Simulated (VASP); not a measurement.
Crystal: Si3Ge.

```
Si Ge
1.0
     2.69292    0.00000    0.00000
    -1.34646    2.33214    0.00000
     0.00000    0.00000   10.27162
Si Ge
3 1
Direct
  0.00000 0.00000 0.50000
  0.00000 0.00000 0.74218
  0.00000 0.00000 0.25782
  0.00000 0.00000 0.00000
```

- Program: VASP 6.6.1
- Task: relaxation of cell and atoms
- Functional: PBE
- Potentials or basis: VASP PAW PBE potentials, release 64 (Si, Ge_d)
- Cutoff: 600 eV
- k mesh: 21 × 21 × 6
- Occupations: gaussian, width 0.1 eV
- Spin: no spin polarisation

At the start: pressure -1.0 GPa; volume 16.13 Å³/atom.

**Question.** How do energy, volume and symmetry change on relaxing?

**Answer.** Over 13 steps the energy falls by 5.3 meV/atom; space group P6/mmm (No. 191, to 0.05 Å).

The path:
```csv
step,energy change (eV),largest force (eV/Å),pressure (GPa),volume (Å³)
1,0.0000,0.0291,-1.00,64.51
2,-0.0126,0.1598,1.60,63.55
3,-0.0175,0.1019,1.03,63.89
4,-0.0175,0.1055,1.05,63.87
5,-0.0200,0.0764,-0.03,64.65
6,-0.0203,0.0831,0.09,64.46
7,-0.0203,0.0841,0.31,64.44
8,-0.0203,0.0836,0.12,64.45
9,-0.0210,0.0332,-0.09,64.62
10,-0.0210,0.0336,-0.11,64.62
11,-0.0212,0.0194,0.02,64.56
12,-0.0212,0.0140,0.05,64.54
13,-0.0213,0.0032,0.09,64.50
```

Final structure:
```xyz
4
Lattice="2.7143 0.0000 0.0000 -1.3571 2.3507 0.0000 0.0000 0.0000 10.1084" Properties=species:S:1:pos:R:3 pbc="T T T"
Si    2.7143    0.0000    5.0542
Si    0.0000    0.0000    7.5155
Si    0.0000    0.0000    2.5928
Ge    2.7143    0.0000   10.1084
```

Run time: the PBE cell relaxation behind this (4 atoms in its input) took 13 min (wall time) on one MPI rank of AMD EPYC 9R45 (Zen 5). Command: `mpirun -np 1 vasp_std > vasp.out`. The host was shared with other jobs.

Follow-up:

The output of the VASP run above holds a warning:

```
Your highest band is occupied at some k-points! Unless you are
performing a calculation for an insulator or semiconductor, without
unoccupied bands, you have included TOO FEW BANDS!! Please increase
the parameter NBANDS in file INCAR to ensure that the highest band
is unoccupied at all k-points. It is always recommended to include
a few unoccupied bands to accelerate the convergence of
molecular-dynamics runs (even for insulators or semiconductors),
since the presence of unoccupied bands improves wavefunction
prediction and helps to suppress 'band-crossings'.
```

With 17 bands the highest one wasn't always empty. A run without an empty band can't tell whether further states should be occupied, and if they should, its results are off.

The run was repeated with this line in the INCAR, all else as before:

```
NBANDS = 24
```

The warning no longer appears.

|  | first run | second run |
| --- | --- | --- |
| relaxed volume per atom (Å³) | 16.12 | 16.10 |
| relaxed length of the first cell vector (Å) | 2.714 | 2.713 |
| relaxed length of the third cell vector (Å) | 10.108 | 10.100 |

Here the values hardly move, which could only be known by checking.

Both runs used VASP 6.6.1, the later one in a build with local bug fixes. The second took 16 min on one core of an Intel Xeon Platinum 8375C, on a shared host.
